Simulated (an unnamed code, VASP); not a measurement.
# GaP: VASP beside the unnamed code, part 2 of 2

Wanted: the spread between two codes on one cell, functional and k mesh. The cell is taken from a series of runs on this material, whose earlier steps may have relaxed, scaled, displaced or heated it; both programs get it as it stands. Other levels of theory on this material are compared in a session of their own.

VASP 6.6.1 and the unnamed code.

So far: Set-up; VASP: zone-centre phonons, LDA.

### 3. The unnamed code: zone-centre phonons, LDA

Level of this step: the unnamed code beside VASP: Kohn-Sham DFT, plane waves, LDA (unnamed code).

The unnamed code runs on its PAW soft_1 files.

The same cell, functional (in two slightly different forms) and mesh now go to the unnamed code, which takes its cutoff from its data sets.

Input file input.yaml:

```yaml
crystal:
  lattice:
    - [3.7117878618, 0.0, 0.0]
    - [-1.8558939309, 3.2145025818, 0.0]
    - [0.0, 0.0, 24.6]
  atoms:
    - { symbol: Ga, position: [0.3333333333, 0.6666666667, 0.4163564044] }
    - { symbol: P, position: [0.6666666667, 0.3333333333, 0.3966517257] }
  periodic: [true, true, false]
kpoints:
  mp_grid: { grid: [9, 9, 1] }
hamiltonian:
  xc: lda
  pseudopotentials: { kind: paw, paw: { folder: soft_1 }, xc_functional: pbe }
scf:
  occupations: { method: fixed }
output:
  eigenvalues: true
phonons:
  method: dfpt
```

Run with:

```sh
$ dft run input.yaml --threads 4 --pin off --max-ram 16384MiB --backend cpu --events-out ev --progress --plain --runs-dir out
```

Numbers of over 12 decimals in the logs are rounded to 6 here.

The log of the run:

```text
Engine: dft, aarch64-unknown-linux-gnu
Pseudopotentials: kind: paw
Pseudopotential: Ga, paw, valence charge 13, recommended cutoff 420 eV (normal), soft_1/Ga.paw
Pseudopotential: P, paw, valence charge 5, recommended cutoff 420 eV (normal), soft_1/P.paw
Functional definition: SPW92
  exchange = slater_x
  correlation = pw_c
Crystal: 2 atoms, lattice volume = 293.516 Å³
Basis set: ecut = 420 eV, 5795 PW (Γ), exchange–correlation on 50×50×360 points (8 copies of the dense FFT grid, shifted against one another)
Bands: 13, of which v1, the nominal top of the filled ones, is band 9 counted from 1 (8 counted from 0)
Symmetry: 6 space group operations
k-points: 25 of 81 (irreducible under 2 space group operations, time reversal used)
Non-local potential: Ga, projectors of the file, l = 0: 2, l = 1: 2, l = 2: 3, l = 3: 1
Non-local potential: P, projectors of the file, l = 0: 2, l = 1: 2, l = 2: 1
PAW form: soft (Blöchl's): semilocal exchange-correlation on the pseudo side does not see the compensation charge
PAW frozen core: Ga, regenerated for the run's functional, and the local potential with it (the file was generated under x = pbe(κ = 0.804, μ = 0.219515), c = pbe(β = 0.066725))
PAW frozen core: P, regenerated for the run's functional, and the local potential with it (the file was generated under x = pbe(κ = 0.804, μ = 0.219515), c = pbe(β = 0.066725))
PAW one-centre angular grid: Ga, 590 points (default); XC on 64 Gauss nodes
PAW one-centre angular grid: P, 110 points (default); XC on 64 Gauss nodes
Initial density: superposition of atomic densities (neutral atoms: chi_scale 0, normalization atom)
Initial wavefunctions: pseudopotential atomic-orbital guess
Functional: x = slater, c = lda
SCF iter   1: F=—  HF=-4433.131423 eV  |F-HF|=—  |Δ(HF+E_count)|=         —  Δρ=1.88e-2  dr2=1.81e0  ethr=3.10e-3  ⟨swp⟩=8.0  Hψ=2271  notcnv=0  defer=49
preconditioner: auto → none  [insulator: Δε(μ)=2.733 eV  Ē_g=14.892 eV  n_scr=12 (ndim 8)  ℏωp=9.2 eV  f_vac=0.777  ε∞_Penn≈1.4]
SCF iter   2: F=—  HF=-4432.778260 eV  |F-HF|=—  |Δ(HF+E_count)|=   3.53e-1  Δρ=1.05e-2  dr2=1.14e0  ethr=3.10e-3  ⟨swp⟩=4.4  Hψ=998  notcnv=0  defer=46
SCF iter   3: F=—  HF=-4432.629340 eV  |F-HF|=—  |Δ(HF+E_count)|=   1.49e-1  Δρ=5.96e-3  dr2=3.42e-1  ethr=3.10e-3  ⟨swp⟩=5.0  Hψ=1179  notcnv=0  defer=50
SCF iter   4: F=—  HF=-4432.571403 eV  |F-HF|=—  |Δ(HF+E_count)|=   5.79e-2  Δρ=2.93e-3  dr2=3.99e-2  ethr=1.90e-3  ⟨swp⟩=2.6  Hψ=490  notcnv=0  defer=50
SCF iter   5: F=—  HF=-4432.564817 eV  |F-HF|=—  |Δ(HF+E_count)|=   6.59e-3  Δρ=8.90e-4  dr2=1.26e-3  ethr=2.22e-4  ⟨swp⟩=3.9  Hψ=733  notcnv=0  defer=50
SCF iter   6: F=—  HF=-4432.564882 eV  |F-HF|=—  |Δ(HF+E_count)|=   6.49e-5  Δρ=1.89e-4  dr2=5.86e-5  ethr=6.97e-6  ⟨swp⟩=3.1  Hψ=768  notcnv=0  defer=50
SCF iter   7: F=—  HF=-4432.564896 eV  |F-HF|=—  |Δ(HF+E_count)|=   1.38e-5  Δρ=7.35e-5  dr2=3.89e-5  ethr=3.25e-7  ⟨swp⟩=3.6  Hψ=792  notcnv=0  defer=50
SCF iter   8: F=—  HF=-4432.564889 eV  |F-HF|=—  |Δ(HF+E_count)|=   6.75e-6  Δρ=1.72e-5  dr2=2.87e-6  ethr=2.16e-7  ⟨swp⟩=2.6  Hψ=557  notcnv=0  defer=50
SCF iter   9: F=—  HF=-4432.564886 eV  |F-HF|=—  |Δ(HF+E_count)|=   2.55e-6  Δρ=2.08e-6  dr2=4.29e-8  ethr=1.59e-8  ⟨swp⟩=3.0  Hψ=557  notcnv=0  defer=50
SCF iter  10: F=—  HF=-4432.564890 eV  |F-HF|=—  |Δ(HF+E_count)|=   3.39e-6  Δρ=3.27e-7  dr2=7.22e-10  ethr=2.38e-10  ⟨swp⟩=3.3  Hψ=767  notcnv=0  defer=46
SCF iter  11: F=-4432.564890 eV  HF=-4432.564890 eV  |F-HF|=2.73e-11  |Δ(HF+E_count)|=  3.46e-11  Δρ=1.08e-7  dr2=3.46e-11  ethr=1.00e-12  ⟨swp⟩=21.2  Hψ=3676  notcnv=0
SCF 1 converged in 11 iterations: F = -4432.564890 eV  dr2 = 3.46e-11
  greatest PAW one-centre occupation: 0.995 electrons in one spin orbital (limit 2), on the Ga atom at site 0 (counted from 0), in its partial waves of l = 2
DFPT response loops at Γ: preconditioner auto → none (the input reference at scf.mixing.eps_inf says where Resta's filter doesn't serve); β = 0.50; Broyden in place of MSR1
SCF converged after 11 iterations
Free energy (F): -4432.564890 eV
Harris-Foulkes:  -4432.564890 eV  (|F-HF|=2.73e-11)
Internal energy: -4432.564890 eV  (E = F + TS)
E sigma→0 (E₀):  -4432.564890 eV
Fermi energy:    -5.528569 eV
--- Per-component energies (eV) ---
  E_band       = -279.075185
  E_kinetic    = 182.019022
  E_local      = -15153.442060  (includes V_loc(G=0)·N_el)
  E_nonlocal   = -58.047866
  E_hartree    = 7641.726994
  E_xc         = -135.485247
  E_vxc        = -117.867332  (∫ρ·V_xc dr)
  E_paw        = -2443.113047  (= ΣΔE_a)
  E_vpaw       = -415.190422  (= ΣTr[D̂ρ^β])
  E_aug_tail   = -0.000211  (compensation charges beyond the density's cutoff)
  E_ewald      = 5531.931693
  E_core_change = 1.845833  (= ΣΔE_core)
  E_smearing   = -0.000000  (= −TS)
  E_closure    = 0.000000  (closes the sum)
  Σ components = -4432.564890   (vs F -4432.564890, Δ=0.00e0)
--- Band table (eV; the first three rows and the last of 25) ---
  k-point 0: bands = [... 5 lower, -16.9366, -8.2143, -5.5674, -5.5674, -2.8511, -1.7870 (-1.7870°), -0.2849, -0.2778]
  k-point 1: bands = [... 5 lower, -16.7925, -8.1059, -6.6806, -5.8567, -2.3634, -1.4343 (-1.4343°), -0.2751, -0.0771]
  k-point 2: bands = [... 5 lower, -16.3654, -8.7799, -7.4515, -6.4418, -2.2272, -1.6365 (-1.6365°), 0.2387, 0.4479]
  k-point 24: bands = [... 5 lower, -15.3189, -10.8159, -8.3128, -6.4421, -2.6159, 0.1283 (0.1283°), 0.4441, 1.1955]
  ° read free of the cell's end (the report's vacuum.weakly_bound_levels)
--- Phonons (Γ-DFPT): 4 representative perturbations + reference, on 25 of 81 k-points (Σ response iterations 14) ---
  k mesh reduced under 2 symmetry operations, with k and −k counted as one. Each operation leaves every solved perturbation unchanged. A smaller set is not used because it would not reduce the number of displacements times k-points to solve
  ASR residual: 1.246e-4 → 0.000e0 eV/Å²; symmetrization residual: 6.503e-6 eV/Å²
  ASR residual per site (eV/Å²): 1.25e-4 8.41e-5
  Γ frequencies (cm⁻¹): 0.00 0.00 0.00 169.78 465.08 465.08
  non-analytic LO–TO correction: not included (Born effective charges unavailable; polar crystals: no LO–TO splitting at Γ)
```

Elapsed: 11 s, on 4 threads of Arm Neoverse V2, shared host; peak memory 0.71 GiB.

### 4. Comparison

Known differences besides the potentials themselves: the two LDA forms differ slightly; fixed occupations in the unnamed code, narrow Gaussian smearing in VASP; the unnamed code cuts the interaction across the vacuum, VASP repeats the sheet with a dipole correction (LDIPOL); the cutoff is 420 eV in the unnamed code and 500 eV in VASP; VASP's log shows a relativistic correction to its local exchange, the unnamed code's none. Total energies have different zeros and are not compared.

Compared:

```
                              quantity  unnamed   VASP  difference
frequency 1 of the sorted lists (cm⁻¹)     0.0  -108.2      +108.2
```

That frequency is where the two lists differ most. Here are all the zone-centre modes by rising frequency (cm⁻¹; imaginary ones negative). Three are rigid translations and should lie at zero:

```csv
program,modes
unnamed code,"0.0, 0.0, 0.0, 169.8, 465.1, 465.1"
VASP,"-108.2, -0.1, -0.1, 194.9, 464.3, 464.3"
```

Not compared: the zone-centre modes one by one (VASP has an acoustic mode far from zero). Where the cell holds vacuum, a pressure given here is an average over it and none of the material.

### 5. Summary of results

```json
{"difference in frequency 1 of the sorted lists (zone-centre phonons, LDA)": "108 cm⁻¹"}
```

The difference in frequency 1 of the sorted lists is 108 cm⁻¹ (zone-centre phonons, LDA). What causes the difference of the zone-centre phonons, LDA pair stays open here. 5 further pairs of this series are not shown here. How closely two codes agree says nothing of how well the functional describes the real material.

### Going back: the dipole correction in a response run

The run discussed here is from an earlier part, so its input isn't shown above.

The input of VASP's phonon run of GaP at LDA with 146.76 Å³ of cell an atom combines linear response (IBRION = 8) with the dipole correction (LDIPOL). VASP doesn't warn of that, but in this version the combination can spoil the modes that move atoms along the normal. The modes show it: a free slab can be moved in any direction at no cost, so three of them must be zero, yet only two lie within 10 cm⁻¹ of zero.

The rerun leaves the dipole correction out. Changes to INCAR:

```diff
-LDIPOL = .TRUE.
-IDIPOL = 3
-DIPOL = 0.5 0.5 0.407
-LVHAR = .TRUE.
```

The runs side by side:

| run | LDIPOL |
| --- | --- |
| first run | on |
| rerun | off |
| finite displacements | on |

The modes in cm⁻¹, with imaginary ones negative and each column sorted, so that a row need not be the same vibration throughout:

| no. | first run | rerun | finite displacements | unnamed code, unchanged |
| --- | --- | --- | --- | --- |
| 1 | -108.2 | -0.3 | -0.2 | 0.0 |
| 2 | -0.1 | -0.1 | -0.1 | 0.0 |
| 3 | -0.1 | -0.1 | -0.1 | 0.0 |
| 4 | 194.9 | 170.2 | 170.2 | 169.8 |
| 5 | 464.3 | 464.3 | 464.3 | 465.1 |
| 6 | 464.3 | 464.3 | 464.3 | 465.1 |

Finite displacements (IBRION = 6) are an independent check, and do work with the dipole correction. Row by row, the rerun and that check differ by at most 0.1 cm⁻¹. The first run was on 2 MPI ranks of Intel Xeon at 2.60GHz (Ice Lake), shared host. The new runs used another build of VASP 6.6.1, on 2 MPI ranks of AMD EPYC (Zen 3) in a virtual machine, shared host.

Row by row, the first run and the rerun differ most at no. 1 (-108.2 against -0.3 cm⁻¹) and no. 4 (194.9 against 170.2 cm⁻¹). Row by row, the rerun and the unnamed code differ by at most 0.8 cm⁻¹. The new values replace the first ones. The other numbers above are still those of the first settings.

[Lines on the potential files, build, host, timing and source positions are cut from VASP's logs without a mark.]

[Logs are printed without paths, hosts, clocks, repeated set-up lines and the standing remarks that a program may print on its own settings, such as how far it seeks lower states.]

[Hosts, paths, dates, database ids (printed as entryN), source tags and the programs' standing remarks are cut or masked in the printed files.]

[VASP runs that did not converge can be left out without a line of their own.]
